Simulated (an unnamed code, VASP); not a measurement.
**Al5P: VASP beside the unnamed code**

```
Al P
1.0
     0.00000    3.63999    3.63999
     3.63999    0.00000    3.63999
     3.63999    3.63999    0.00000
Al P
5 1
Direct
  0.75000 0.75000 0.75000
  0.37589 0.37589 0.87233
  0.37589 0.87233 0.37589
  0.37589 0.37589 0.37589
  0.87233 0.37589 0.37589
  0.00000 0.00000 0.00000
```

Change from the starting cell: species swapped into the ZrCu5 type (F-43m, No. 216).

Alike in both runs: task relaxation of cell and atoms; functional PBE; k mesh 4 × 4 × 4; occupations gaussian, width 0.1 eV; no spin polarisation.

```csv
,VASP,unnamed code
version,VASP 6.6.1,unnamed code
potentials or method,"VASP PAW PBE potentials, release 64 (Al, P)","scalar-relativistic, plane waves, PAW"
plane-wave cutoff (eV),600,420
valence electrons in the cell,20,20
```

The unnamed code gave:

| Quantity | Value |
| --- | --- |
| gap on the k mesh at the Fermi level, each at its own relaxed structure (eV) | none |
| relaxed volume (Å³/atom) | 17.16 |
| relaxed cell length with the largest relative difference (Å) | 5.261 |
| energy change over the relaxation (meV/atom) | -17 |

Q: What did VASP give for the same quantities?

A: gap on the k mesh at the Fermi level, each at its own relaxed structure (eV): none; relaxed volume (Å³/atom): 17.21; relaxed cell length with the largest relative difference (Å): 5.266; energy change over the relaxation (meV/atom): -18.

A gap of «none» marks a metal or a gap that the smearing closes.

Caveats: the k mesh is coarse (spacing up to 0.37 Å⁻¹), so the values aren't converged; the bands computed are all filled at some k points, so no gap is given.

Cost of the runs:

|  | VASP | unnamed code |
| --- | --- | --- |
| wall time | not given | 4.8 s |
| run on | 1 core | 1 thread |
| processor | Intel Xeon Platinum 8259CL (Skylake/Cascade Lake) | AMD EPYC 7R13 (Zen 3) |
| launch command | `mpirun -np 1 vasp_std > vasp.out` | `dft run input.yaml --threads 1 --pin off --max-ram 2048MiB --backend cpu --events-out ev --progress --plain --runs-dir out` |

Each run was timed once on a host shared with other jobs, which can slow it. The unnamed code's time covers its whole relaxation, of 4 steps. The unnamed code was a development build. These times show the scale of the cost.

Follow-up:

There is a warning in the output of the VASP run above:

```
Your highest band is occupied at some k-points! Unless you are
performing a calculation for an insulator or semiconductor, without
unoccupied bands, you have included TOO FEW BANDS!! Please increase
the parameter NBANDS in file INCAR to ensure that the highest band
is unoccupied at all k-points. It is always recommended to include
a few unoccupied bands to accelerate the convergence of
molecular-dynamics runs (even for insulators or semiconductors),
since the presence of unoccupied bands improves wavefunction
prediction and helps to suppress 'band-crossings'.
```

With 14 bands the highest one wasn't always empty. A run without an empty band can't tell whether further states should be occupied, and if they should, its results are off.

So the calculation was run again with this line in the INCAR, all else as before:

```
NBANDS = 20
```

The warning no longer appears.

|  | first run | second run |
| --- | --- | --- |
| energy per atom, σ → 0 (eV) | -3.6836 | -3.6860 |
| relaxed volume per atom (Å³) | 17.21 | 17.18 |
| relaxed length of the first cell vector (Å) | 5.266 | 5.263 |

With the change the energy per atom falls by 0.0024 eV. As far as this setting goes, the second run's values are the better ones. The other settings and the input cell are as before, and weren't tested.

Both runs used VASP 6.6.1, the later one in a build with local bug fixes that don't change this comparison.
